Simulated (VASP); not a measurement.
# GW-BSE spectrum of MoSe2, part 3 of 3

Aim: the optical spectrum of MoSe2 with the electron-hole interaction. The cell has space group P6_3/mmc. The start is a cell from a database of measured crystal structures.

VASP 6.6.1, plane waves and PAW; the level of theory is named at each step.

So far, quasiparticle gap on the mesh (eV): step 4 (G0W0) 1.26.

The database entry behind the starting cell has ideal inner coordinates that were not refined, so it need not match the best structure at ambient conditions.

### Step 5. BSE, Tamm-Dancoff

This step: BSE on G0W0 on PBE, no spin polarisation; plane waves and PAW (Mo_sv_GW, Se_GW) (VASP 6.6.1).

The Bethe-Salpeter equation adds the screened attraction of electron and hole to the quasiparticle pairs; ANTIRES = 0 leaves out the coupling to antiresonant pairs.

INCAR

```
SYSTEM = MoSe2
PREC = Accurate
ENCUT = 370
ISMEAR = 0
SIGMA = 0.01
LREAL = .FALSE.
GGA = PE
NBANDS = 280
LASPH = .TRUE.
ALGO = BSE
NBANDSO = 5
NBANDSV = 4
OMEGAMAX = 25
NEDOS = 1000
CSHIFT = 0.1
PRECFOCK = Fast
LWAVE = .FALSE.
LCHARG = .FALSE.
ENCUTGW = 100
ANTIRES = 0
```

POSCAR

```
MoSe2
1.0
    3.2880000000      0.0000000000      0.0000000000
   -1.6440000000      2.8474915276      0.0000000000
    0.0000000000      0.0000000000     12.9000000000
Mo Se
2 4
Direct
    0.3333333333      0.6666666667      0.2500000000
    0.6666666667      0.3333333333      0.7500000000
    0.3333333333      0.6666666667      0.6250000000
    0.6666666667      0.3333333333      0.1250000000
    0.3333333333      0.6666666667      0.8750000000
    0.6666666667      0.3333333333      0.3750000000
```

KPOINTS

```
Automatic mesh
0
Gamma
6 6 2
0 0 0
```

Potentials, in the order of the species: Mo_sv_GW and Se_GW (PBE family, release 64).

On the command line:

```console
$ mpirun -np 8 vasp_std
```

The log of the run:

```text
[banner, memory and clock lines left out]
running    8 mpi-ranks, on    1 nodes
 distrk:  each k-point on    8 cores,    1 groups
 distr:  one band on    1 cores,    8 groups

 POSCAR found type information on POSCAR MoSe
 POSCAR found :  2 types and       6 ions
|                                                                             |
|           W    W    AA    RRRRR   N    N  II  N    N   GGGG   !!!           |
|           W    W   A  A   R    R  NN   N  II  NN   N  G    G  !!!           |
|           W    W  A    A  R    R  N N  N  II  N N  N  G       !!!           |
|           W WW W  AAAAAA  RRRRR   N  N N  II  N  N N  G  GGG   !            |
|           WW  WW  A    A  R   R   N   NN  II  N   NN  G    G                |
|           W    W  A    A  R    R  N    N  II  N    N   GGGG   !!!           |
|                                                                             |
|     For optimal performance we recommend to set                             |
|       NCORE = 2 up to number-of-cores-per-socket                            |
|     NCORE specifies how many cores store one orbital (NPAR=cpu/NCORE).      |
|     This setting can greatly improve the performance of VASP for DFT.       |
|     The default, NCORE=1 might be grossly inefficient on modern             |
|     multi-core architectures or massively parallel machines. Do your [...]  |
|     Unfortunately you need to use the default for GW and RPA                |
|     calculations (for HF NCORE is supported but not extensively tested      |
|     yet).                                                                   |
|                                                                             |

|                                                                             |
|           W    W    AA    RRRRR   N    N  II  N    N   GGGG   !!!           |
|           W    W   A  A   R    R  NN   N  II  NN   N  G    G  !!!           |
|           W    W  A    A  R    R  N N  N  II  N N  N  G       !!!           |
|           W WW W  AAAAAA  RRRRR   N  N N  II  N  N N  G  GGG   !            |
|           WW  WW  A    A  R   R   N   NN  II  N   NN  G    G                |
|           W    W  A    A  R    R  N    N  II  N    N   GGGG   !!!           |
|                                                                             |
|     The default for ENCUTGWSOFT is different in this version of VASP.       |
|     please manually set ENCUTGWSOFT =100 in the INCAR file.                 |
|                                                                             |

 LDA part: xc-table for (Slater+PW92), standard interpolation
 found WAVECAR, reading the header
 POSCAR, INCAR and KPOINTS ok, starting setup
 FFT: planning ... GRIDC
[... 55 lines left out ...]
  [      1729 -       2304/      2628]     8         5.43        0.00
  [      2305 -       2592/      2628]     8         6.12        0.00
  [      2593 -       2628/      2628]     8         6.28        0.00

 BSE redistributing all elements
 BSE diagonalizing matrix PDSYEVX_ZHEEVX_DESC
 BSE calculating oscillator strength
```

Wall time 9.2 s (8 MPI ranks of Intel Xeon Platinum 8559C (Emerald Rapids), shared host); peak memory 3 GiB; 66 s of CPU time.

From OUTCAR (step 5):

```text
   NELECT =      52.0000    total number of electrons

 E-fermi :   7.2693

[... 9 parts as in an earlier step ...]

[... 1 further part left out ...]
```

Numbers from this step:

```
lowest excitation : 1.667 eV
```

The imaginary dielectric function has structure finer than the step of the table below, so its rows give means over 1 eV, whole bins alone (the curve runs from 0 to 25 eV). Peaks (eV: height): xx 1.7: 17.1, 2.9: 18.9, 3.4: 24.4; yy 1.7: 17.1, 2.9: 18.9, 3.4: 24.4; zz 2.6: 7.23, 3.1: 4.61, 3.6: 4.11, 4.6: 4.57, 5.2: 5.20.

From 5 filled and 4 empty bands alone, without any pair above OMEGAMAX = 25 eV, so strength is missing wherever others contribute; lines are broadened by CSHIFT, which also makes the tail under the first line. The imaginary dielectric function by photon energy; means over each step:

| photon energy (eV) | xx | yy | zz |
| --- | --- | --- | --- |
| 1 | 0.967 | 0.967 | 0.0539 |
| 2 | 7.15 | 7.15 | 0.679 |
| 3 | 18.6 | 18.6 | 4.11 |
| 4 | 9.51 | 9.51 | 2.94 |
| 5 | 3.45 | 3.46 | 3.35 |
| 6 | 1.15 | 1.23 | 0.696 |
| 7 | 0.140 | 0.145 | 0.0673 |
| 8 | 0.0595 | 0.0604 | 0.0269 |
| 9 | 0.0357 | 0.0360 | 0.0149 |
| 10 | 0.0237 | 0.0238 | 0.00951 |
| 11 | 0.0167 | 0.0168 | 0.00651 |
| 12 | 0.0123 | 0.0124 | 0.00469 |
| 13 | 0.00934 | 0.00939 | 0.00352 |
| 14 | 0.00728 | 0.00734 | 0.00272 |
| 15 | 0.00581 | 0.00584 | 0.00215 |
| 16 | 0.00472 | 0.00474 | 0.00173 |
| 17 | 0.00387 | 0.00389 | 0.00142 |
| 18 | 0.00323 | 0.00324 | 0.00118 |
| 19 | 0.00272 | 0.00273 | 9.8e-4 |
| 20 | 0.00232 | 0.00233 | 8.4e-4 |
| 21 | 0.00199 | 0.00200 | 7.2e-4 |

Some of the lowest 40 states alone, with states under 2.5 meV apart joined, scaled to the strongest line shown. Exciton lines, with heights relative to the strongest:

| position (eV) | lines merged | oscillator strength |
| --- | --- | --- |
| 1.667 | 4 | 100 |
| 1.847 | 4 | 15 |
| 1.878 | 4 | 0.0 |
| 1.989 | 4 | 1.3 |
| 2.453 | 1 | 0.0 |
| 2.457 | 2 | 0.0 |
| 2.459 | 4 | 12 |
| 2.469 | 1 | 0.0 |
| 2.544 | 6 | 63 |

The lowest excitation lies at 1.667 eV, -210 meV against the direct gap of these orbitals, a distance that this coarse mesh makes far too large. Peak heights aren't converged with the mesh, least of all at the onset.

### Step 6. Without the electron-hole attraction

This step: BSE on G0W0 on PBE, without the electron-hole attraction, no spin polarisation; plane waves and PAW (Mo_sv_GW, Se_GW) (VASP 6.6.1).

LADDER = .FALSE. removes the attraction and keeps the local fields, which shows what the attraction does.

Edit INCAR of step 5 so:

```diff
@@ -20 +20,2 @@
 ANTIRES = 0
+LADDER = .FALSE.
```

POSCAR is that of step 5.

KPOINTS is that of step 5.

On the command line:

```console
$ mpirun -np 8 vasp_std
```

The log of the run:

```text
[banner, memory and clock lines left out]
 LDA part: xc-table for (Slater+PW92), standard interpolation
 found WAVECAR, reading the header
 POSCAR, INCAR and KPOINTS ok, starting setup
 FFT: planning ... GRIDC
 FFT: planning ... GRID_SOFT
 FFT: planning ... GRID
 reading WAVECAR
 the WAVECAR file was read successfully
 initial charge from wavefunction
 available memory per node:    134.73 GB, setting MAXMEM to    137968

 Doing            0  frequencies on each core in blocks of            0
 parallelization over k-points
 Using distributed matrix
 Using distributed eigensolver
 allocating two-electron 4 orbital integral table    5    4    5    4
 BSE setting up matrix
 available memory per node:    134.61 GB, setting MAXMEM to    137843
 Calculate matrix elements of the BSE Hamiltonian:
 Workload is divided into blocks of two-electron 4 orbital integrals computed in
  parallel.
 Each block/integral has dimensions  of (   5,   4,   5,   4) orbitals
 Total number of blocks/integrals:                 2628
 Number of spins:                                     1
 Number of kpoints:                                  72
 Spin channel:                                        1
  Number of blocks of unoccupied bands:               1
  Number of blocks of occupied bands:                 1
 Number of rows/columns of blocks:                   72

                                                        Time (sec)
               Integrals                 Ranks       Real         CPU
  [         1 -        576/      2628]     8         0.70        0.00
  [       577 -       1152/      2628]     8         1.72        0.00
  [      1153 -       1728/      2628]     8         2.40        0.00
  [      1729 -       2304/      2628]     8         3.11        0.00
  [      2305 -       2592/      2628]     8         3.47        0.00
  [      2593 -       2628/      2628]     8         3.55        0.00

[... 7 parts as in an earlier step ...]
```

Run time: 6.4 s. Hardware: 8 MPI ranks; peak memory 2.3 GiB; 45 s of CPU time.

Parts of OUTCAR (step 6):

```text
   NELECT =      52.0000    total number of electrons

 E-fermi :   7.2693

[... 9 parts as in an earlier step ...]

[... 1 further part left out ...]
```

This step gave:

| Quantity | Value |
| --- | --- |
| lowest excitation | 1.882 eV |

The imaginary dielectric function has structure finer than the step of the table below, so its rows give means over 1 eV, whole bins alone (the curve runs from 0 to 25 eV). Peaks (eV: height): xx 2.0: 11.5, 3.8: 28.2; yy 2.0: 11.5, 3.8: 28.2; zz 2.8: 5.62, 3.3: 5.69, 3.9: 4.71, 4.7: 3.30, 5.5: 4.92.

From 5 filled and 4 empty bands alone, without any pair above OMEGAMAX = 25 eV, so strength is missing wherever others contribute; lines are broadened by CSHIFT, which also makes the tail under the first line. Table of imaginary dielectric function by photon energy; means over each step:

| photon energy (eV) | xx | yy | zz |
| --- | --- | --- | --- |
| 1 | 0.309 | 0.309 | 0.0404 |
| 2 | 4.80 | 4.80 | 0.272 |
| 3 | 10.8 | 10.8 | 3.75 |
| 4 | 17.8 | 17.8 | 3.03 |
| 5 | 5.25 | 5.25 | 3.14 |
| 6 | 1.82 | 1.88 | 1.56 |
| 7 | 0.250 | 0.281 | 0.104 |
| 8 | 0.0781 | 0.0795 | 0.0339 |
| 9 | 0.0448 | 0.0453 | 0.0177 |
| 10 | 0.0290 | 0.0292 | 0.0109 |
| 11 | 0.0202 | 0.0203 | 0.00735 |
| 12 | 0.0147 | 0.0148 | 0.00525 |
| 13 | 0.0111 | 0.0111 | 0.00391 |
| 14 | 0.00860 | 0.00864 | 0.00300 |
| 15 | 0.00683 | 0.00685 | 0.00235 |
| 16 | 0.00551 | 0.00554 | 0.00188 |
| 17 | 0.00452 | 0.00454 | 0.00154 |
| 18 | 0.00376 | 0.00378 | 0.00128 |
| 19 | 0.00316 | 0.00317 | 0.00106 |
| 20 | 0.00268 | 0.00269 | 9.1e-4 |
| 21 | 0.00230 | 0.00231 | 7.7e-4 |
| 22 | 0.00199 | 0.00199 | 6.6e-4 |
| 23 | 0.00172 | 0.00174 | 5.9e-4 |
| 24 | 0.00151 | 0.00151 | 5.0e-4 |

The lowest excitation lies at 1.882 eV, +216 meV against the Tamm-Dancoff singlet. Peak heights aren't converged with the mesh, least of all at the onset.

### Step 7. Independent quasiparticles

This step: BSE on G0W0 on PBE, independent quasiparticles, no spin polarisation; plane waves and PAW (Mo_sv_GW, Se_GW) (VASP 6.6.1).

With LADDER and LHARTREE off the pairs don't interact at all, so the lowest line must equal the direct gap.

Edit INCAR of step 6 so:

```diff
@@ -21 +21,2 @@
 LADDER = .FALSE.
+LHARTREE = .FALSE.
```

POSCAR is that of step 6.

KPOINTS is that of step 6.

On the command line:

```console
$ mpirun -np 8 vasp_std
```

The log of the run:

```text
[banner, memory and clock lines left out]
 LDA part: xc-table for (Slater+PW92), standard interpolation
 found WAVECAR, reading the header
 POSCAR, INCAR and KPOINTS ok, starting setup
 FFT: planning ... GRIDC
 FFT: planning ... GRID_SOFT
 FFT: planning ... GRID
 reading WAVECAR
 the WAVECAR file was read successfully
 initial charge from wavefunction
 available memory per node:    134.81 GB, setting MAXMEM to    138044

 Doing            0  frequencies on each core in blocks of            0
 parallelization over k-points
 Using distributed matrix
 Using distributed eigensolver
 allocating two-electron 4 orbital integral table    5    4    5    4
 BSE setting up matrix
 available memory per node:    134.69 GB, setting MAXMEM to    137927
 Calculate matrix elements of the BSE Hamiltonian:
 Workload is divided into blocks of two-electron 4 orbital integrals computed in
  parallel.
 Each block/integral has dimensions  of (   5,   4,   5,   4) orbitals
 Total number of blocks/integrals:                 2628
 Number of spins:                                     1
 Number of kpoints:                                  72
 Spin channel:                                        1
  Number of blocks of unoccupied bands:               1
  Number of blocks of occupied bands:                 1
 Number of rows/columns of blocks:                   72

                                                        Time (sec)
               Integrals                 Ranks       Real         CPU
  [         1 -        576/      2628]     8         0.06        0.00
  [       577 -       1152/      2628]     8         0.11        0.00
  [      1153 -       1728/      2628]     8         0.17        0.00
  [      1729 -       2304/      2628]     8         0.23        0.00
  [      2305 -       2592/      2628]     8         0.26        0.00
  [      2593 -       2628/      2628]     8         0.26        0.00

[... 7 parts as in an earlier step ...]
```

Wall time 2.8 s (8 MPI ranks); peak memory 2.3 GiB.

Parts of OUTCAR (step 7):

```text
   NELECT =      52.0000    total number of electrons

 E-fermi :   7.2693

[... 9 parts as in an earlier step ...]

[... 1 further part left out ...]
```

Numbers from this step:

| Property | Result |
| --- | --- |
| lowest excitation | 1.876 eV |

The imaginary dielectric function has structure finer than the step of the table below, so its rows give means over 1 eV, whole bins alone (the curve runs from 0 to 25 eV). Peaks (eV: height): xx 2.0: 14.0, 3.1: 20.5, 3.8: 24.9; yy 2.0: 14.0, 3.1: 20.5, 3.8: 24.8; zz 2.8: 5.79, 3.3: 4.79, 3.9: 4.91, 5.1: 5.91.

From 5 filled and 4 empty bands alone, without any pair above OMEGAMAX = 25 eV, so strength is missing wherever others contribute; lines are broadened by CSHIFT, which also makes the tail under the first line. The imaginary dielectric function by photon energy; means over each step:

| photon energy (eV) | xx | yy | zz |
| --- | --- | --- | --- |
| 1 | 0.377 | 0.377 | 0.0416 |
| 2 | 5.81 | 5.81 | 0.285 |
| 3 | 12.9 | 12.9 | 3.65 |
| 4 | 15.0 | 15.0 | 3.41 |
| 5 | 4.98 | 4.99 | 3.92 |
| 6 | 1.67 | 1.74 | 0.523 |
| 7 | 0.227 | 0.254 | 0.0696 |
| 8 | 0.0731 | 0.0745 | 0.0278 |
| 9 | 0.0423 | 0.0427 | 0.0155 |
| 10 | 0.0275 | 0.0277 | 0.00988 |
| 11 | 0.0192 | 0.0193 | 0.00678 |
| 12 | 0.0140 | 0.0141 | 0.00487 |
| 13 | 0.0106 | 0.0107 | 0.00366 |
| 14 | 0.00823 | 0.00827 | 0.00282 |
| 15 | 0.00653 | 0.00656 | 0.00223 |
| 16 | 0.00527 | 0.00531 | 0.00180 |
| 17 | 0.00435 | 0.00436 | 0.00148 |
| 18 | 0.00361 | 0.00362 | 0.00122 |
| 19 | 0.00303 | 0.00305 | 0.00103 |
| 20 | 0.00258 | 0.00258 | 8.6e-4 |
| 21 | 0.00221 | 0.00222 | 7.4e-4 |
| 22 | 0.00190 | 0.00192 | 6.4e-4 |
| 23 | 0.00166 | 0.00167 | 5.6e-4 |

The lowest excitation lies at 1.876 eV, +210 meV against the Tamm-Dancoff singlet. Peak heights aren't converged with the mesh, least of all at the onset.

### Step 8. Summary

This step: BSE on G0W0 on PBE; plane waves and PAW (VASP 6.6.1).

This step runs nothing: it gathers the runs above.

Cost is wall time times ranks on a shared host, for this step alone, without the steps before it. Excitations by level:

| level | first excitation (eV) | cost (core minutes) |
| --- | --- | --- |
| BSE, Tamm-Dancoff | 1.667 | 1.23 |
| without the electron-hole attraction | 1.882 | 0.85 |
| independent quasiparticles | 1.876 | 0.37 |

### Step 9. Summary of results

```yaml
bse_tamm_dancoff: lowest vertical excitation 1.667 eV; direct gap 1.876 eV
without_the_electron_hole_attraction: lowest vertical excitation 1.882 eV; direct gap 1.876 eV
independent_quasiparticles: lowest vertical excitation 1.876 eV; direct gap 1.876 eV
```

**Reading.** The Bethe-Salpeter equation puts the lowest vertical singlet excitation at 1.667 eV, 0.21 eV below the direct gap of 1.876 eV; the states within 10 meV of it carry 100 % of the strength of the strongest such group among the lowest 40 states. The attraction moves the centre of weight of eps2 xx over the computed range by -0.45 eV against the run without the attraction, a shift that holds the same mesh error. The binding energy was not obtained: in a well-screened crystal the exciton spreads over many cells, and on this mesh its distance from the gap is set by the mesh and is far too large. On such a mesh the heights of single peaks aren't converged either. Bands, response cutoff and mesh of the GW step weren't tested in this session. Only vertical pairs enter; the least gap on the mesh is indirect, 1.260 eV, and its phonon-assisted absorption is absent. Only the bands set by NBANDSO and NBANDSV form pairs, and any pair above OMEGAMAX = 25 eV is dropped, so the spectrum is that of this window; the window can cut degenerate bands, and the ratio of directions in the curves is that of the window, not of the crystal. VASP warned in the GW step that its automatic frequency mesh may not suit quasiparticle energies. Spin-orbit coupling is left out; with Mo and Se in the cell it can split or shift band edges, by an amount that depends on which atoms form them and isn't tested here. The given cell is kept, although it stands at +8.0 GPa at PBE and ENCUT = 370 eV, which holds the mismatch of the given cell with this functional and any basis-set error. The atoms weren't relaxed and carry forces of up to 1.1 eV/Å at PBE in the first static run, so the numbers belong to the given coordinates, and a relaxation would change them. Not tabulated here, as repeats of values shown or as unfit to read for their mesh, reference level or band range: eps2 curves (empty bands); eps1 curves and static values (BSE, empty bands, independent quasiparticles, without the electron-hole attraction); exciton binding energies (BSE); line lists of runs without attraction (independent quasiparticles, without the electron-hole attraction).

Comparison with the measured values:

| quantity | measured | PBE | G0W0 on PBE |
| --- | --- | --- | --- |
| band gap (least gap) (eV) | 1.16 | 0.85 (-0.31 eV) | 1.26 (+0.10 eV) |

Measured values from arxiv:2208.02505 (2022).

**Verdict.** For the band gap, of the levels listed nearest comes G0W0 on PBE (+0.10 eV, good agreement) and farthest PBE (-0.31 eV, fair agreement). An optical gap can lie under the band gap by the exciton's binding. Zero-point and thermal motion shift the measured gap. No cell relaxation is part of this session.

### Rerun on a finer frequency grid

One thing was left open. The log of the G0W0 run says:

```text
|     Automatic setting of frequency mesh for GW failed. Frequency mesh       |
|     properly not suitable for determining QP energies. Consider             |
|     increasing number of kpoints.                                           |
```

NOMEGA = 48 has to cover frequencies up to 380 eV, and near 10 eV its points are 0.79 eV apart. Its first step, 0.92 eV, is too large beside a starting gap of 0.88 eV. The warning suggests more k points, but the grid itself can be refined on the same mesh. Unless CSHIFT is set, fewer frequencies also mean a wider broadening of the response, and a wide broadening shifts the quasiparticle levels.

The cure is more frequencies, with the end of the grid's dense part (OMEGAMAX) set by hand. CSHIFT is fixed as well, or the broadening would change with every grid. After a fresh ground state and empty bands, the GW step runs with these changes:

```diff
-NOMEGA = 48
+NOMEGA = 384
+MAXMEM = 1400
+OMEGAMAX = 30
+CSHIFT = 0.2
```

MAXMEM only caps each rank's memory. Started by `mpirun -np 14 vasp_std`, it gives these band edges in OUTCAR:

```text
 k-point   1 :       0.0000    0.0000    0.0000
  band No.  KS-energies  QP-energies   sigma(KS)   V_xc(KS)     V^pw_x(r,r')   Z            occupation Imag(sigma)
    ...
     26       6.5469       6.6751     -15.7642     -15.9374     -16.4082       0.7403       2.0000       0.0194
    ...
 k-point   5 :       0.1667    0.1667    0.0000
  band No.  KS-energies  QP-energies   sigma(KS)   V_xc(KS)     V^pw_x(r,r')   Z            occupation Imag(sigma)
    ...
     27       7.4317       7.8029     -13.9321     -14.4272     -10.4080       0.7498       0.0000      -0.0361
```

All runs of the test:

| run | NOMEGA | OMEGAMAX (eV) | CSHIFT (eV) | spacing near 10 eV (eV) | grid warning | gap (eV) | wall time |
| --- | --- | --- | --- | --- | --- | --- | --- |
| first run | 48 | default | default | 0.79 | yes | 1.260 | 9.5 min |
| the same again | 48 | default | default | 0.79 | yes | 1.260 | 9.9 min |
| test | 192 | 30 | 0.4 | 0.31 | no | 1.140 | 31 min |
| test | 192 | 30 | 0.2 | 0.31 | no | 1.127 | 12 min |
| rerun | 384 | 30 | 0.2 | 0.15 | no | 1.128 | 26 min |

Doubling the grid from 192 to 384 points moves the gap by 1 meV, and the warning is gone. Halving the broadening from 0.4 to 0.2 eV moves it by 13 meV. That leaves about 0.02 eV of doubt from the frequency integration. The first run was on 8 MPI ranks of Intel Xeon Platinum 8559C (Emerald Rapids), shared host. The new runs used another build of VASP 6.6.1, on 14 MPI ranks of AMD EPYC (Zen 4) in a virtual machine, shared host.

The Bethe-Salpeter steps read the quasiparticle levels and the screening, so they were run again on the new ones:

| step | lowest excitation, first (eV) | rerun (eV) | below the direct gap, first (eV) | below it, rerun (eV) | wall time |
| --- | --- | --- | --- | --- | --- |
| BSE, Tamm-Dancoff | 1.667 | 1.571 | 0.210 | 0.178 | 9.2 s → 34 s |
| without the electron-hole attraction | 1.882 | 1.755 | -0.006 | -0.006 | 6.4 s → 30 s |
| independent quasiparticles | 1.876 | 1.749 | 0.000 | 0.000 | 2.8 s → 27 s |

The quasiparticle gap on this mesh is 1.13 eV, not 1.26 eV: the first grid put it 0.13 eV (12 %) too high. The smallest direct gap goes from 1.88 to 1.75 eV. Anything else that rests on VASP's first quasiparticle levels still carries the first grid's error. Convergence in the bands, the response cutoff and the k mesh is a separate matter, which this test doesn't settle.

[Lines on the potential files, build, host, timing and source positions are cut from VASP's logs without a mark.]

[Logs are printed without paths, hosts, clocks, repeated set-up lines and the standing remarks that a program may print on its own settings, such as how far it seeks lower states.]

[Hosts, paths, dates, database ids (printed as entryN), source tags and the programs' standing remarks are cut or masked in the printed files.]

[Pressures printed for these runs are not shown converged in the cutoff: they can be off by several GPa and have the wrong sign.]

[In band tables of VASP the shares of atoms and orbitals are scaled to a sum of 1 inside the atoms' spheres.]
